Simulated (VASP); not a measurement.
# Ti2BN (P1) in VASP: relaxation of cell and atoms with PBE

Aim: the relaxation of cell and atoms of Ti2BN with PBE.

Program: VASP 6.6.1. These are calculated values, not measurements. Logs are shortened: lines on timing, memory, paths and dates and some standing lists are left out, and cuts for length are marked.

## Step 1: The crystal as given

The typed cell holds 8 atoms: a = 8.772 Å, b = 8.699 Å, c = 3.044 Å, α = 92.02°, β = 87.65°, γ = 159.61°.

The cell was built by a generator and needn't be a form met in nature.

## Step 2: Relaxation of cell and atoms, PBE

INCAR reads:

```
SYSTEM = Ti2BN
PREC = Normal
ENCUT = 520
EDIFF = 1E-5
ISMEAR = 0
SIGMA = 0.15
LREAL = Auto
LASPH = .TRUE.
NELM = 80
ALGO = Fast
ISIF = 3
LWAVE = .FALSE.
LCHARG = .FALSE.
GGA = PE
IBRION = 2
NSW = 110
EDIFFG = -0.03
ISYM = 0
KPAR = 4
```

KPOINTS reads:

```
regular mesh
0
G
  7 7 7
  0 0 0
```

POSCAR reads:

```
Ti2BN
1.0
    1.6489695100     -8.6138925500      0.1800113800
    1.4441134000      8.5765353000     -0.1535621100
    0.0253982900     -0.0584128100      3.0435290300
Ti B N
4 2 2
Direct
    0.6901757700      0.2982989600      0.2727430200
    0.0740751100      0.9310615200      0.7282636600
    0.2912257700      0.6780850100      0.7290877400
    0.9347958600      0.0875951100      0.2647956400
    0.5135906700      0.4566396700      0.2438435400
    0.4868063300      0.5410796200      0.7554325200
    0.1874370200      0.8144815600      0.7452265900
    0.7810203500      0.1597657100      0.2683658900
```

Potentials or basis: VASP PAW PBE potentials, release 64 (Ti_sv, B, N).

Started as:

```console
cat potpaw_PBE.64/Ti_sv/POTCAR potpaw_PBE.64/B/POTCAR potpaw_PBE.64/N/POTCAR > POTCAR
mpirun -np 4 vasp_std > vasp.out
```

OUTCAR:

```text
SYSTEM = Ti2BN
   PREC = Normal
   ENCUT = 520
   EDIFF = 1E-5
   ISMEAR = 0
   LREAL = Auto
   LASPH = .TRUE.
   NELM = 80
   ISIF = 3
   GGA = PE
   IBRION = 2
   NSW = 110
   EDIFFG = -0.03
   ISYM = 0

 ion  position               nearest neighbor table
   1  0.690  0.298  0.273-   8 1.97   7 2.08   7 2.14   7 2.23   7 2.25   3 2.83   3 2.88   3 2.91

   2  0.074  0.931  0.728-   7 1.98   5 2.21   5 2.28   6 2.29   6 2.30   5 2.34   5 2.35
   3  0.291  0.678  0.729-   8 2.04   7 2.06   8 2.14   8 2.25   8 2.27   4 2.81   1 2.83   1 2.88
                             1 2.91
   4  0.935  0.088  0.265-   8 1.95   6 2.30   6 2.32   6 2.33   5 2.35   6 2.37   5 2.40   3 2.81

   5  0.514  0.457  0.244-   6 1.80   6 1.80   2 2.21   2 2.28   2 2.34   2 2.35   4 2.35   4 2.40

   6  0.487  0.541  0.755-   5 1.80   5 1.80   2 2.29   4 2.30   2 2.30   4 2.32   4 2.33   4 2.37

   7  0.187  0.814  0.745-   2 1.98   3 2.06   1 2.08   1 2.14   1 2.23   1 2.25
   8  0.781  0.160  0.268-   4 1.95   1 1.97   3 2.04   3 2.14   3 2.25   3 2.27

IMPORTANT INFORMATION: All symmetrisations will be switched off!
NOSYMM: (Re-)initialisation of all symmetry stuff for point group C_1.

----------------------------------------------------------------------------------------

                                     Primitive cell

  volume of cell :      80.8671

  direct lattice vectors                    reciprocal lattice vectors
     1.648969510 -8.613892550  0.180011380     0.322676974 -0.054399120 -0.003736797
     1.444113400  8.576535300 -0.153562110     0.324063853  0.062004351 -0.001514301
     0.025398290 -0.058412810  3.043529030    -0.002734194  0.006345916  0.328710558

  length of vectors
     8.772151926  8.698620729  3.044195474     0.327251673  0.329945773  0.328783177

  position of ions in fractional coordinates (direct lattice)
     0.690175770  0.298298960  0.272743020
     0.074075110  0.931061520  0.728263660
     0.291225770  0.678085010  0.729087740
     0.934795860  0.087595110  0.264795640
     0.513590670  0.456639670  0.243843540
     0.486806330  0.541079620  0.755432520
     0.187437020  0.814481560  0.745226590
     0.781020350  0.159765710  0.268365890

  ion indices of the primitive-cell ions
   primitive index   ion index
                 1           1
                 2           2
                 3           3
                 4           4
                 5           5
                 6           6
                 7           7
                 8           8

----------------------------------------------------------------------------------------

 KPOINTS: regular mesh

Automatic generation of k-mesh.
 Grid dimensions read from file:
[... 88 lines left out ...]
  Thomas-Fermi vector in A             =   2.623973
   LORBIT       =      0    0 simple, 1 ext, 2 COOP (PROOUT), +10 PAW based schemes
   GGA     = PE    functional components
   LHFCALC =     F    Hartree Fock is set to
   AEXX    =    0.0000 exact exchange contribution
   IVDW    =     0    specifies the selected vdW correction
   LEPSILON=     F    determine dielectric tensor
   LRPA    =     F    only Hartree local field effects (RPA)
 conjugate gradient relaxation of ions
 non-spin polarized calculation
 RMM-DIIS sequential band-by-band and
 Gauss-broadening in eV      SIGMA  =   0.15
  energy-cutoff  :      520.00
  volume of cell :       80.87
 maximum number of plane-waves:      2195
   NGX = 33   NGY = 33   NGZ = 11

--------------------------------------- Ionic step        1  -------------------------------------------

 number of electron      63.9999993 magnetization

 Free energy of the ion-electron system (eV)
  ---------------------------------------------------
  ext. energy  EPLUGINS =         0.00000000
  ---------------------------------------------------
  free energy    TOTEN  =       -71.60973356 eV

  energy without entropy =      -71.57967677  energy(sigma->0) =      -71.59470516

------------------------ aborting loop because EDIFF is reached ----------------------------------------

  FORCE on cell =-STRESS in cart. coord.  units (eV):
  Direction    XX          YY          ZZ          XY          YZ          ZX
  --------------------------------------------------------------------------------------
  -------------------------------------------------------------------------------------
  Total        3.6656302      3.9718975     -0.2970490      1.2945228      2.3337663     -2.0735279
  in kB       72.6251679     78.6930779     -5.8852724     25.6476871     46.2376620    -41.0816977
  external PRESSURE =      48.4776578 kB  Pullay stress =       0.0000000 kB
[... 71 lines left out ...]
--------------------------------------- Ionic step        3  -------------------------------------------

 number of electron      64.0000005 magnetization

 E-fermi :   9.7398     XC(G=0): -12.4544

 val. band max:        9.7359408887   @ k =   0.2857  -0.2857   0.1429
 cond. band min:       9.7410043618   @ k =  -0.1429   0.2857  -0.0000
 fundamental gap:      0.0050634730
 Fermi energy:         9.7397850573

 k-point     1 :       0.0000    0.0000    0.0000
  band No.  band energies     occupation
      1     -47.9368      2.00000
      2     -47.8614      2.00000
      3     -46.9317      2.00000
      4     -46.8931      2.00000
      5     -24.2241      2.00000
      6     -24.1965      2.00000
[... 1010 lines left out ...]
  FREE ENERGIE OF THE ION-ELECTRON SYSTEM (eV)
  ---------------------------------------------------
  free  energy   TOTEN  =       -71.9208837594 eV

  energy  without entropy=      -71.8861634187  energy(sigma->0) =      -71.90352359

[... ionic steps 4 to 12 ...]

--------------------------------------- Ionic step       13  -------------------------------------------

 number of electron      63.9999994 magnetization

------------------------ aborting loop because EDIFF is reached ----------------------------------------
[... 79 lines left out ...]
--------------------------------------- Ionic step       15  -------------------------------------------

 number of electron      63.9999995 magnetization

 Free energy of the ion-electron system (eV)
  ---------------------------------------------------
  ext. energy  EPLUGINS =         0.00000000
  ---------------------------------------------------
  free energy    TOTEN  =       -72.02749463 eV

  energy without entropy =      -71.99458988  energy(sigma->0) =      -72.01104226

 E-fermi :  10.0520     XC(G=0): -12.5930

 val. band max:       10.0457090997   @ k =  -0.1429   0.2857  -0.0000
 cond. band min:      10.0535166782   @ k =   0.1429   0.1429  -0.0000
 fundamental gap:      0.0078075785
 Fermi energy:        10.0519784065

 k-point     1 :       0.0000    0.0000    0.0000
  band No.  band energies     occupation
      1     -47.5889      2.00000
      2     -47.5093      2.00000
      3     -46.5527      2.00000
      4     -46.5081      2.00000
      5     -23.8848      2.00000
      6     -23.8587      2.00000
[... 1010 lines left out ...]
  FREE ENERGIE OF THE ION-ELECTRON SYSTEM (eV)
  ---------------------------------------------------
  free  energy   TOTEN  =       -72.0274946297 eV

  energy  without entropy=      -71.9945898824  energy(sigma->0) =      -72.01104226

 reached required accuracy - stopping structural energy minimisation
```

OSZICAR:

```text
N       E                     dE             d eps       ncg     rms          rms(c)
DAV:   1     0.882723310261E+03    0.88272E+03   -0.31804E+04 13080   0.209E+03
DAV:   2     0.628376340717E+02   -0.81989E+03   -0.79847E+03 13072   0.628E+02
DAV:   3    -0.776033048836E+02   -0.14044E+03   -0.13692E+03 20218   0.214E+02
[... 295 lines left out ...]
RMM:   3    -0.720274283651E+02   -0.10841E-03   -0.20390E-03 18864   0.346E-01    0.324E-02
RMM:   4    -0.720274665427E+02   -0.38178E-04   -0.60932E-04 20970   0.164E-01    0.268E-02
RMM:   5    -0.720274744881E+02   -0.79453E-05   -0.28089E-04 18855   0.923E-02    0.111E-02
RMM:   6    -0.720274884899E+02   -0.14002E-04   -0.18000E-04 16781   0.592E-02    0.740E-03
RMM:   7    -0.720274946297E+02   -0.61398E-05   -0.84174E-05 14395   0.446E-02
  15 F= -.72027495E+02 E0= -.72011042E+02  d E =-.331001E-03
```

CONTCAR:

```text
Ti2BN
   1.00000000000000
     1.5695943757991189   -8.6109509092397243   -0.0032280214666500
     1.5726823698374848    8.6108019357964221    0.0036815299191807
     0.0001469306044799   -0.0000033060984224    3.0142615849219561
  Ti              B               N
     4     2     2
Direct
     0.6865183807255636    0.3024677318842628    0.2517201477390621
     0.0674094650860434    0.9240590476197545    0.7510746222779284
     0.3023195017338782    0.6883071265634084    0.7510229819716924
     0.9232559286035217    0.0686180236322898    0.2502993833819398
     0.5226858574806709    0.4693364510844686    0.2506371851230031
     0.4682925166790984    0.5235827535676362    0.7502966086302181
     0.1828094943757341    0.8058132231372598    0.7513033278158318
     0.8058357353154886    0.1848228025109137    0.2514043430603268

  0.00000000E+00  0.00000000E+00  0.00000000E+00
  0.00000000E+00  0.00000000E+00  0.00000000E+00
  0.00000000E+00  0.00000000E+00  0.00000000E+00
  0.00000000E+00  0.00000000E+00  0.00000000E+00
  0.00000000E+00  0.00000000E+00  0.00000000E+00
  0.00000000E+00  0.00000000E+00  0.00000000E+00
  0.00000000E+00  0.00000000E+00  0.00000000E+00
  0.00000000E+00  0.00000000E+00  0.00000000E+00
```

It took 32 min on 4 MPI ranks of Intel Xeon 6975P-C (Granite Rapids), shared host; peak memory 0.45 GiB.

Results:

| Quantity | Value |
| --- | --- |
| Free energy | -72.0275 eV |
| Relaxed volume | 10.19 Å³/atom |
| Relaxed cell | a = 8.753 Å, b = 8.753 Å, c = 3.014 Å, α = 89.98°, β = 90.02°, γ = 159.32° |
| Space group after relaxing (to 0.05 Å) | Cmcm (No. 63) |
| Energy gained by relaxing | 52.2 meV/atom |
| Ionic steps | 15 |
| Pressure after relaxing | 0.0 GPa |
| Largest force after relaxing | 0.018 eV/Å |
| Band gap on the k mesh | none (metal or under the smearing width) |

Forces in eV/Å, atoms in the order of the input:
```
Ti   0.012 -0.008 -0.011
Ti  -0.006 -0.005 -0.010
Ti   0.001  0.006  0.005
Ti  -0.006  0.005  0.008
B   -0.008  0.002  0.000
B   -0.003  0.001  0.013
N    0.016  0.004  0.003
N   -0.006 -0.004 -0.008
```

Step by step:
```tsv
step	energy change (eV)	largest force (eV/Å)	pressure (GPa)	volume (Å³)
1	0.0000	1.7410	4.85	80.87
2	0.0955	0.4905	-7.78	84.45
3	-0.3112	0.4662	-5.78	83.75
4	-0.3755	0.6303	3.45	80.54
5	-0.3918	0.4677	0.53	81.51
6	-0.4114	0.1431	0.24	81.56
7	-0.4117	0.1514	0.23	81.56
8	-0.4148	0.0825	-0.36	81.73
9	-0.4151	0.0778	-0.62	81.81
10	-0.4164	0.0751	0.36	81.45
11	-0.4165	0.0701	0.30	81.50
12	-0.4173	0.0457	0.07	81.54
13	-0.4173	0.0600	-0.07	81.57
14	-0.4174	0.0440	-0.01	81.55
15	-0.4178	0.0183	0.01	81.56
```

Final structure:
```xyz
8
Lattice="1.5696 -8.6110 -0.0032 1.5727 8.6108 0.0037 0.0001 0.0000 3.0143" Properties=species:S:1:pos:R:3 pbc="T T T"
Ti    1.5533   -3.3071    0.7576
Ti    1.5592    7.3764    2.2671
Ti    1.5571    3.3236    2.2653
Ti    1.5571   -7.3593    0.7517
B     1.5586   -0.4595    0.7555
B     1.5586    0.4760    2.2620
N     1.5543    5.3645    2.2670
N     1.5555   -5.3475    0.7559
```

The «fundamental gap» in VASP's log is the distance between the sampled levels on either side of the Fermi energy, which even a metal has on a finite mesh.

Follow-up:

There is a warning in the output of the VASP run above:

```
You have a (more or less) 'small supercell' and for smaller cells
it is recommended to use the reciprocal-space projection scheme!
The real-space optimization is not efficient for small cells and it
is also less accurate ...
Therefore, set LREAL=.FALSE. in the INCAR file.
```

LREAL = Auto evaluates the projectors on a real-space grid. That approximation is meant to save time in large cells, and LREAL = .FALSE. avoids its error.

So the calculation was run again with this line in the INCAR, and nothing else changed:

```
LREAL = .FALSE.
```

The warning no longer appears.

|  | first run | second run |
| --- | --- | --- |
| energy per atom, σ → 0 (eV) | -9.0014 | -9.0011 |
| relaxed volume per atom (Å³) | 10.19 | 10.20 |
| relaxed length of the first cell vector (Å) | 8.753 | 8.755 |
| relaxed length of the second cell vector (Å) | 8.753 | 8.754 |
| relaxed length of the third cell vector (Å) | 3.014 | 3.015 |

Here the values hardly move, which could only be known by checking.

Both runs used VASP 6.6.1, the later one in a build with local bug fixes. The second took 169 min on one core of an Intel Xeon Platinum 8375C, on a shared host.
